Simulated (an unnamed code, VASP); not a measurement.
## ZnO in two plane-wave programs

Aim: how closely do two programs agree when they are given the same cell, functional and k mesh? The cell is taken from a series of VASP runs on this material, whose earlier steps may have relaxed, scaled or displaced it; both programs get it as it stands. Valence electrons are named where the data sets of a main pair hold unlike numbers.

Main program and level: unnamed code; plane waves, with VASP 6.6.1 beside it; LDA.

## (1) Set-up

It takes space group P6_3mc (No. 186, hexagonal). Conventional cell: a = 3.196 Å, b = 3.196 Å, c = 5.165 Å, α = 90.00°, β = 90.00°, γ = 120.00°. Nearest to Zn lie 4 O at 1.95 Å. Nearest to O lie 4 Zn at 1.95 Å. Farther neighbours and most contacts between anions are not listed.

## (2) VASP: single point, LDA

With cell and atoms fixed, the geometry can't cause a difference; cores, projectors, grids and the points listed under the comparison can.

Lines of VASP's logs that name or quote its potential files are left out.

File INCAR:

```
SYSTEM = ZnO
PREC = Accurate
ENCUT = 520
EDIFF = 1E-06
NELM = 100
ISMEAR = 0
SIGMA = 0.02
LREAL = .FALSE.
ALGO = Normal
GGA = CA
NBANDS = 42
LWAVE = .FALSE.
LCHARG = .FALSE.
KPAR = 24
```

File POSCAR:

```
ZnO
1.0
    3.1955361836      0.0000000000      0.0000000000
    0.0000000000      5.1652450749      0.0000000000
    0.0000000000      0.0000000000      5.5349785523
Zn O
4 4
Direct
    0.0000000000      0.0017569536      0.9999996765
    0.5000000000      0.0017569536      0.4999996765
    0.0000000000      0.5017569536      0.3333336565
    0.5000000000      0.5017569536      0.8333336565
    0.0000000000      0.3802430464      0.0000052566
    0.5000000000      0.3802430464      0.5000052566
    0.0000000000      0.8802430464      0.3333280764
    0.5000000000      0.8802430464      0.8333280764
```

File KPOINTS:

```
Automatic mesh
0
Gamma
8 5 5
0 0 0
```

File KPOINTS_OPT:

```
Line mode
6
Line-mode
Reciprocal
  0.00000000   0.00000000   0.00000000
  0.50000000   0.00000000   0.00000000

  0.50000000   0.00000000   0.50000000
  0.50000000   0.50000000   0.50000000
```

Potentials, in the order of the species: Zn and O (LDA family, release 64).

Launch:

```bash
$ mpirun -np 24 vasp_std
```

Numbers of over 12 decimals in the logs are rounded to 6 here.

What it wrote:

```text
[banner, memory and clock lines left out]
running   24 mpi-ranks, on    1 nodes
 distrk:  each k-point on    1 cores,   24 groups
 distr:  one band on    1 cores,    1 groups

 POSCAR found type information on POSCAR ZnO
 POSCAR found :  2 types and       8 ions
|                                                                             |
|           W    W    AA    RRRRR   N    N  II  N    N   GGGG   !!!           |
|           W    W   A  A   R    R  NN   N  II  NN   N  G    G  !!!           |
|           W    W  A    A  R    R  N N  N  II  N N  N  G       !!!           |
|           W WW W  AAAAAA  RRRRR   N  N N  II  N  N N  G  GGG   !            |
|           WW  WW  A    A  R   R   N   NN  II  N   NN  G    G                |
|           W    W  A    A  R    R  N    N  II  N    N   GGGG   !!!           |
|                                                                             |
|     For optimal performance we recommend to set                             |
|       NCORE = 2 up to number-of-cores-per-socket                            |
|     NCORE specifies how many cores store one orbital (NPAR=cpu/NCORE).      |
|     This setting can greatly improve the performance of VASP for DFT.       |
|     The default, NCORE=1 might be grossly inefficient on modern             |
|     multi-core architectures or massively parallel machines. Do your [...]  |
|     Unfortunately you need to use the default for GW and RPA                |
|     calculations (for HF NCORE is supported but not extensively tested      |
|     yet).                                                                   |
|                                                                             |

 LDA part: xc-table for (Slater(with rela. corr.)+CA(PZ))
 , standard interpolation
 POSCAR, INCAR and KPOINTS ok, starting setup
 FFT: planning ... GRIDC
 FFT: planning ... GRID_SOFT
 FFT: planning ... GRID
 WAVECAR not read
 entering main loop
       N       E                     dE             d eps       ncg     rms          rms(c)
DAV:   1     0.751753993901E+03    0.75175E+03   -0.36037E+04  3796   0.254E+03
DAV:   2     0.668189510878E+02   -0.68494E+03   -0.66390E+03  3908   0.563E+02
DAV:   3    -0.427714838917E+02   -0.10959E+03   -0.10770E+03  4004   0.211E+02
DAV:   4    -0.483936377233E+02   -0.56222E+01   -0.55894E+01  4436   0.495E+01
DAV:   5    -0.484646976080E+02   -0.71060E-01   -0.70976E-01  4302   0.581E+00    0.218E+01
DAV:   6    -0.421161324115E+02    0.63486E+01   -0.25341E+01  6272   0.748E+01    0.139E+01
DAV:   7    -0.424482611541E+02   -0.33213E+00   -0.56148E+00  4036   0.200E+01    0.815E+00
DAV:   8    -0.424790838335E+02   -0.30823E-01   -0.23336E+00  5294   0.106E+01    0.294E+00
DAV:   9    -0.423092221242E+02    0.16986E+00   -0.57936E-01  6370   0.991E+00    0.608E-01
DAV:  10    -0.423172539152E+02   -0.80318E-02   -0.15269E-01  4098   0.226E+00    0.165E-01
DAV:  11    -0.423170862620E+02    0.16765E-03   -0.46974E-03  4460   0.434E-01    0.992E-02
DAV:  12    -0.423170186034E+02    0.67659E-04   -0.27232E-04  4378   0.239E-01    0.263E-02
DAV:  13    -0.423170176530E+02    0.95037E-06   -0.17583E-04  5694   0.130E-01    0.232E-02
DAV:  14    -0.423170100248E+02    0.76283E-05   -0.26029E-05  4812   0.412E-02    0.884E-03
DAV:  15    -0.423170099570E+02    0.67783E-07   -0.21588E-06  3094   0.104E-02
   1 F= -.42317010E+02 E0= -.42317010E+02  d E =-.511483E-15
 Start KPOINTS_OPT (optional k-point list driver)
k-point batch [1-12\12]
       N       E                     dE             ncg
DAV:   1     0.104110601015E+05   -0.18851E+05     1008
DAV:   2     0.248099999203E+04   -0.79301E+04     1016
DAV:   3     0.125949570808E+04   -0.12215E+04     1096
DAV:   4     0.120166273659E+04   -0.57833E+02     1166
DAV:   5     0.120082573966E+04   -0.83700E+00     1172
DAV:   6     0.120081210237E+04   -0.13637E-01     1158
DAV:   7     0.120081168717E+04   -0.41520E-03     1204
DAV:   8     0.120081167114E+04   -0.16028E-04     1044
DAV:   9     0.120081167074E+04   -0.40196E-06      786
```

Hardware: 24 MPI ranks of AMD EPYC 7R43 (Zen 3), shared host.

OUTCAR, selected parts (step 2):

```text
ion  position               nearest neighbor table
   1  0.000  0.002  1.000-   7 1.95   8 1.95   8 1.95   5 1.95
   2  0.500  0.002  0.500-   8 1.95   7 1.95   7 1.95   6 1.95
   3  0.000  0.502  0.333-   5 1.95   6 1.95   6 1.95   7 1.95
   4  0.500  0.502  0.833-   6 1.95   5 1.95   5 1.95   8 1.95
   5  0.000  0.380  0.000-   3 1.95   4 1.95   4 1.95   1 1.95
   6  0.500  0.380  0.500-   4 1.95   3 1.95   3 1.95   2 1.95
   7  0.000  0.880  0.333-   1 1.95   2 1.95   2 1.95   3 1.95
   8  0.500  0.880  0.833-   2 1.95   1 1.95   1 1.95   4 1.95

  LATTYP: Found a simple orthorhombic cell.
 ALAT       =     3.1955361836
 B/A-ratio  =     1.6163938626
 C/A-ratio  =     1.7320969735

 Subroutine GETGRP returns: Found  4 space group operations
 (whereof  2 operations were pure point group operations)

The static configuration has the point symmetry C_1h.
 The point group associated with its full space group is C_2v.

 Found     45 irreducible k-points:

   k-points           NKPTS =     45   k-points in BZ     NKDIM =     45   number of bands    NBANDS=     42

   dimension x,y,z NGX =    24 NGY =   40 NGZ =   42
   dimension x,y,z NGXF=    48 NGYF=   80 NGZF=   84

   ENCUT  =  520.0 eV  38.22 Ry    6.18 a.u.   5.94  9.60 10.29*2*pi/ulx,y,z

   NELECT =      72.0000    total number of electrons

 k-points in reciprocal lattice and weights: Automatic mesh
   0.00000000  0.00000000  0.00000000       0.005
   0.12500000  0.00000000  0.00000000       0.010
   0.25000000  0.00000000  0.00000000       0.010
   0.37500000  0.00000000  0.00000000       0.010
   0.50000000  0.00000000  0.00000000       0.005
   0.00000000  0.20000000  0.00000000       0.010
   0.12500000  0.20000000  0.00000000       0.020
   0.25000000  0.20000000  0.00000000       0.020
   0.37500000  0.20000000  0.00000000       0.020
[...]
0.37500000  0.40000000  0.40000000       0.040
   0.50000000  0.40000000  0.40000000       0.020

 average (electrostatic) potential at core
       1 -36.7435       2 -36.7435       3 -36.7435       4 -36.7435       5 -74.0806
       6 -74.0806       7 -74.0806       8 -74.0806

 E-fermi :   1.3775

 k-point     1 :       0.0000    0.0000    0.0000
  band No.  band energies     occupation
    ...
     32       0.4232      2.00000
     33       0.4233      2.00000
     34       1.1729      2.00000
     35       1.2752      2.00000
     36       1.2753      2.00000
     37       2.0719      0.00000
     38       6.5394      0.00000
     39       7.1334      0.00000
     40       8.0379      0.00000
     41       8.7172      0.00000
    ...

 k-point     2 :       0.1250    0.0000    0.0000
  band No.  band energies     occupation
    ...
     32       0.1360      2.00000
     33       0.2132      2.00000
     34       0.6161      2.00000
     35       1.0908      2.00000
     36       1.1789      2.00000
     37       2.9062      0.00000
     38       7.0392      0.00000
     39       7.5610      0.00000
     40       8.4456      0.00000
     41       8.7287      0.00000
    ...

 k-point     3 :       0.2500    0.0000    0.0000
  band No.  band energies     occupation
    ...
     32      -0.5436      2.00000
     33      -0.3309      2.00000
     34      -0.0181      2.00000
     35       0.8446      2.00000
     36       0.8763      2.00000
     37       4.1847      0.00000
     38       8.1397      0.00000
     39       8.4880      0.00000
     40       8.7354      0.00000
     41       9.0579      0.00000
    ...

  Total       -0.0008972      0.0016670     -0.0009687      0.0000000      0.0000000      0.0000000
  in kB       -0.0157345      0.0292337     -0.0169877      0.0000000      0.0000000      0.0000000
  external PRESSURE =      -0.0011628 kB  Pullay stress =       0.0000000 kB

  energy-cutoff  :      520.00
  volume of cell :       91.36
      direct lattice vectors                 reciprocal lattice vectors
     3.195536184  0.000000000  0.000000000     0.312936529  0.000000000  0.000000000
     0.000000000  5.165245075  0.000000000     0.000000000  0.193601656  0.000000000
     0.000000000  0.000000000  5.534978552     0.000000000  0.000000000  0.180669173

 POSITION                                       TOTAL-FORCE (eV/Angst)
 -----------------------------------------------------------------------------------
      0.00000      0.00908      5.53498         0.000000      0.001780     -0.000027
      1.59777      0.00908      2.76749        -0.000000      0.001780     -0.000027
      0.00000      2.59170      1.84499         0.000000      0.001780      0.000027
      1.59777      2.59170      4.61248        -0.000000      0.001780      0.000027
      0.00000      1.96405      0.00003         0.000000     -0.001780      0.000028
      1.59777      1.96405      2.76752         0.000000     -0.001780      0.000028
      0.00000      4.54667      1.84496         0.000000     -0.001780     -0.000028
      1.59777      4.54667      4.61245        -0.000000     -0.001780     -0.000028
 -----------------------------------------------------------------------------------
    total drift:                                0.000000      0.005076      0.000023

  FREE ENERGIE OF THE ION-ELECTRON SYSTEM (eV)
  ---------------------------------------------------
  free  energy   TOTEN  =       -42.3170099570 eV

  energy  without entropy=      -42.3170099570  energy(sigma->0) =      -42.31700996

[... 3 further parts left out ...]
```

The gap is read at the computed k points alone, so it is an upper bound if they miss the band edges.

## (3) the unnamed code: single point, LDA

The unnamed code runs on its default PAW (the set named soft_2) files.

The same cell, functional (in two slightly different forms), mesh and smearing now go to the unnamed code, which takes its cutoff from its data sets.

File input.yaml:

```yaml
crystal:
  lattice:
    - [3.1955361836, 0.0, 0.0]
    - [0.0, 5.1652450749, 0.0]
    - [0.0, 0.0, 5.5349785523]
  atoms:
    - { symbol: Zn, position: [0.0, 0.0017569536, 0.9999996765] }
    - { symbol: Zn, position: [0.5, 0.0017569536, 0.4999996765] }
    - { symbol: Zn, position: [0.0, 0.5017569536, 0.3333336565] }
    - { symbol: Zn, position: [0.5, 0.5017569536, 0.8333336565] }
    - { symbol: O, position: [0.0, 0.3802430464, 5.2566e-06] }
    - { symbol: O, position: [0.5, 0.3802430464, 0.5000052566] }
    - { symbol: O, position: [0.0, 0.8802430464, 0.3333280764] }
    - { symbol: O, position: [0.5, 0.8802430464, 0.8333280764] }
hamiltonian:
  xc: lda
  pseudopotentials: { kind: paw }
kpoints:
  mp_grid: { grid: [8, 5, 5] }
scf:
  occupations: { method: gaussian, width: 0.02 }
  n_extra_bands: 6
output:
  forces: true
  stress: true
  eigenvalues: true
```

Launch:

```bash
$ dft run input.yaml --threads 4 --pin off --max-ram 9216MiB --backend cpu --events-out ev --progress --plain --runs-dir out
```

What it wrote:

```text
scf.n_extra_bands = 6 over 36 filled bands (N_el = 72.0): the run solves 42 bands
Engine: dft, aarch64-unknown-linux-gnu
Pseudopotentials: kind: paw
Pseudopotential: Zn, paw, valence charge 12, recommended cutoff 420 eV (normal), Zn.paw
Pseudopotential: O, paw, valence charge 6, recommended cutoff 420 eV (normal), O.paw
Functional definition: SPW92
  exchange = slater_x
  correlation = pw_c
Crystal: 8 atoms, lattice volume = 91.359 Å³
Basis set: ecut = 420 eV, 1813 PW (Γ)
Bands: 42, of which v1, the nominal top of the filled ones, is band 36 counted from 1 (35 counted from 0)
Symmetry: 8 space group operations
Space group: Cmc21 (ITA 36), of the structure as read, at distance tolerance 4.5e-5 Å
k-points: 45 of 200 (time reversal used)
Non-local potential: Zn, projectors of the file, l = 0: 2, l = 1: 2, l = 2: 3, l = 3: 1
Non-local potential: O, projectors of the file, l = 0: 2, l = 1: 2, l = 2: 1
PAW form: soft (Blöchl's): semilocal exchange-correlation on the pseudo side does not see the compensation charge
PAW frozen core: Zn, regenerated for the run's functional, and the local potential with it (the file was generated under x = pbe(κ = 0.804, μ = 0.219515), c = pbe(β = 0.066725))
PAW frozen core: O, regenerated for the run's functional, and the local potential with it (the file was generated under x = pbe(κ = 0.804, μ = 0.219515), c = pbe(β = 0.066725))
PAW one-centre angular grid: Zn, 590 points (default); XC on 64 Gauss nodes
PAW one-centre angular grid: O, 110 points (default); XC on 64 Gauss nodes
Initial density: superposition of atomic densities (neutral atoms: chi_scale 0, normalization atom), corrected by the library's trained network
Initial wavefunctions: pseudopotential atomic-orbital guess
Functional: x = slater, c = lda
SCF iter   1: F=—  HF=-15207.946782 eV  |F-HF|=—  |Δ(HF+E_count)|=         —  Δρ=1.84e-2  dr2=2.61e-1  ethr=1.77e-3  ⟨swp⟩=6.3  Hψ=7124  notcnv=0
preconditioner: auto → Resta (q_TF=auto, 2.622 Å⁻¹)  ε∞=8.4  [insulator: Δε(μ)=0.614 eV  Ē_g=12.105 eV  σ=0.020 eV  W_gap=1.00  n_scr=34 (ndim 8)  ℏωp=33.0 eV  f_vac=0.030  D(μ)=0.00/eV (n_scr^D=0)  ε∞_Penn≈8.4]
SCF iter   2: F=—  HF=-15207.878525 eV  |F-HF|=—  |Δ(HF+E_count)|=   6.83e-2  Δρ=3.70e-3  dr2=5.48e-3  ethr=3.62e-4  ⟨swp⟩=2.8  Hψ=4029  notcnv=0  defer=82
SCF iter   3: F=—  HF=-15207.877069 eV  |F-HF|=—  |Δ(HF+E_count)|=   1.46e-3  Δρ=2.11e-3  dr2=2.26e-3  ethr=7.61e-6  ⟨swp⟩=1.7  Hψ=1874  notcnv=0  defer=82
SCF iter   4: F=—  HF=-15207.876504 eV  |F-HF|=—  |Δ(HF+E_count)|=   5.65e-4  Δρ=7.51e-4  dr2=2.88e-4  ethr=3.14e-6  ⟨swp⟩=2.0  Hψ=3187  notcnv=0  defer=82
SCF iter   5: F=—  HF=-15207.876332 eV  |F-HF|=—  |Δ(HF+E_count)|=   1.72e-4  Δρ=1.99e-4  dr2=2.73e-5  ethr=4.00e-7  ⟨swp⟩=2.0  Hψ=3248  notcnv=0  defer=82
SCF iter   6: F=—  HF=-15207.876338 eV  |F-HF|=—  |Δ(HF+E_count)|=   6.24e-6  Δρ=2.81e-5  dr2=6.16e-7  ethr=3.79e-8  ⟨swp⟩=2.9  Hψ=3375  notcnv=0  defer=82
SCF iter   7: F=-15207.876339 eV  HF=-15207.876339 eV  |F-HF|=3.84e-8  |Δ(HF+E_count)|=   1.66e-7  Δρ=9.07e-6  dr2=7.35e-8  ethr=1.39e-10  ⟨swp⟩=9.6  Hψ=8293  notcnv=0
SCF 1 converged in 7 iterations: F = -15207.876339 eV  dr2 = 7.35e-8
  greatest PAW one-centre occupation: 0.987 electrons in one spin orbital (limit 2), on the Zn atom at site 3 (counted from 0), in its partial waves of l = 2
SCF converged after 7 iterations
Free energy (F): -15207.876339 eV
Harris-Foulkes:  -15207.876339 eV  (|F-HF|=3.84e-8)
Internal energy: -15207.876339 eV  (E = F + TS)
E sigma→0 (E₀):  -15207.876339 eV
Fermi energy:    7.805488 eV
--- Per-component energies (eV) ---
  E_band       = 132.598302
  E_kinetic    = 1223.374171
  E_local      = -7890.275400  (includes V_loc(G=0)·N_el)
  E_nonlocal   = 2688.399026
  E_hartree    = 3229.925945
  E_xc         = -828.962098
  E_vxc        = -583.276072  (∫ρ·V_xc dr)
  E_paw        = -7629.455248  (= ΣΔE_a)
  E_vpaw       = -1765.499909  (= ΣTr[D̂ρ^β])
  E_aug_tail   = 0.008756  (compensation charges beyond the density's cutoff)
  E_ewald      = -6007.507744
  E_core_change = 6.616251  (= ΣΔE_core)
  E_smearing   = -0.000000  (= −TS)
  E_closure    = -0.000000  (closes the sum)
  Σ components = -15207.876339   (vs F -15207.876339, Δ=0.00e0)
--- Forces (eV/Å), atoms counted from 1 ---
  atom   1  Zn     0.00000000    -0.00012623    -0.00002669
  atom   2  Zn     0.00000000    -0.00012623    -0.00002669
  atom   3  Zn    -0.00000000    -0.00012623     0.00002669
  atom   4  Zn    -0.00000000    -0.00012623     0.00002669
  atom   5  O     -0.00000000     0.00009248    -0.00002891
  atom   6  O     -0.00000000     0.00009248    -0.00002891
  atom   7  O      0.00000000     0.00009248     0.00002891
  atom   8  O      0.00000000     0.00009248     0.00002891
  max |Σ_I F_I| component: 1.35e-4 eV/Å
--- Stress (GPa, compression-positive) ---
       -1.251668      -0.000000       0.000000
       -0.000000      -1.235400       0.000000
        0.000000       0.000000      -1.260461
  P = ⅓ Tr σ = -1.2492 GPa (-12.492 kbar)
--- Band table (eV; the first three rows and the last of 45) ---
  k-point 0: bands = [... 32 lower, 6.5605, 7.3066, 7.4109, 7.4110, 8.1997, 12.6724, 13.2613, 14.1874, ... 2 higher]
  k-point 1: bands = [... 32 lower, 6.6121, 6.7936, 7.2374, 7.3351, 8.9444, 12.4787, 13.1018, 14.8429, ... 2 higher]
  k-point 2: bands = [... 32 lower, 6.6597, 6.8511, 7.0201, 7.1270, 10.0780, 11.2949, 14.0607, 14.8546, ... 2 higher]
  k-point 44: bands = [... 32 lower, 5.9509, 5.9509, 6.1577, 6.1577, 12.9255, 12.9255, 13.4335, 13.4335, ... 2 higher]
```

Elapsed: 8.2 s, on 4 threads of Arm Neoverse N1, shared host; peak memory 0.41 GiB; 31 s of CPU time.

The run ends at a pressure of -1.25 GPa, with forces up to 1.3e-4 eV/Å.

## (4) Side by side

Known differences besides the potentials themselves: the two LDA forms differ slightly; the cutoff is 420 eV in the unnamed code and 520 eV in VASP; VASP's log shows a relativistic correction to its local exchange, the unnamed code's none. Total energies have different zeros and are not compared.

The two programs side by side:

```
                                                     quantity  unnamed  VASP  difference
                                               pressure (GPa)   -1.25   0.00       -1.25
             pressure without the unnamed code's Pulay correction (GPa)   -2.19   0.00       -2.19
gap as sampled (VASP's with further points off the mesh) (eV)   0.789  0.797      -0.008
```

The unnamed code's pressure holds a Pulay correction of 0.94 GPa; VASP's holds none.

## (5) Other set-ups

Further runs change the set-up of one program: the unnamed code's method, potentials or start, or VASP's data sets, cutoff or form of LDA. The table gives the unnamed code less VASP for each quantity, since a change that brings one quantity closer may part another.

```
                                        run  r.m.s. force difference (meV/Å)  pressure (GPa)  gap as sampled (VASP's with further points off the mesh) (eV)  pressure without the unnamed code's Pulay correction (GPa)
                                   as above                              1.1            -1.2                                                        -0.0080                                              -2.2
                       cores kept as stored                             0.82            -1.1                                                         -0.020                                              -1.9
   unnamed's larger PAW set (cutoff 900 eV)                             0.93            -1.2                                                         0.0054                                              -1.3
norm-conserving potentials (cutoff 1143 eV)                              1.4            -1.7                                                          0.055
```

Wall times of the further runs, in the table's order: the unnamed code 13 s, the unnamed code 38 s and the unnamed code 38 s, on 4 threads of Arm Neoverse N1, shared host.

## (6) What came out

```
difference in pressure (single point, LDA) : -1.2 GPa
```

The difference in pressure is -1.2 GPa (single point, LDA), beyond the 1 GPa picked in this series as the mark of a large difference. Single point, LDA, cores kept as stored: r.m.s. force difference goes from 1.1 to 0.82 meV/Å; the difference in gap as sampled (VASP's with further points off the mesh) goes from -0.0080 to -0.020 eV. Single point, LDA, the unnamed code's larger PAW set (cutoff 900 eV): the difference in gap as sampled (VASP's with further points off the mesh) goes from -0.0080 to 0.0054 eV; the difference in pressure without the unnamed code's Pulay correction goes from -2.2 to -1.3 GPa. Single point, LDA, norm-conserving potentials (cutoff 1143 eV): r.m.s. force difference goes from 1.1 to 1.4 meV/Å; the difference in pressure goes from -1.2 to -1.7 GPa; the difference in gap as sampled (VASP's with further points off the mesh) goes from -0.0080 to 0.055 eV. 1 further pair of this series is not shown here. Such differences can come from data sets, numerical settings and the points named under the comparisons, not from the functional's error against experiment.

[Lines on the potential files, build, host, timing and source positions are cut from VASP's logs without a mark.]

[Logs are printed without paths, hosts, clocks, repeated set-up lines and the standing remarks that a program may print on its own settings, such as how far it seeks lower states.]

[Hosts, paths, dates, database ids (printed as entryN), source tags and the programs' standing remarks are cut or masked in the printed files.]

[VASP runs that did not converge can be left out without a line of their own.]
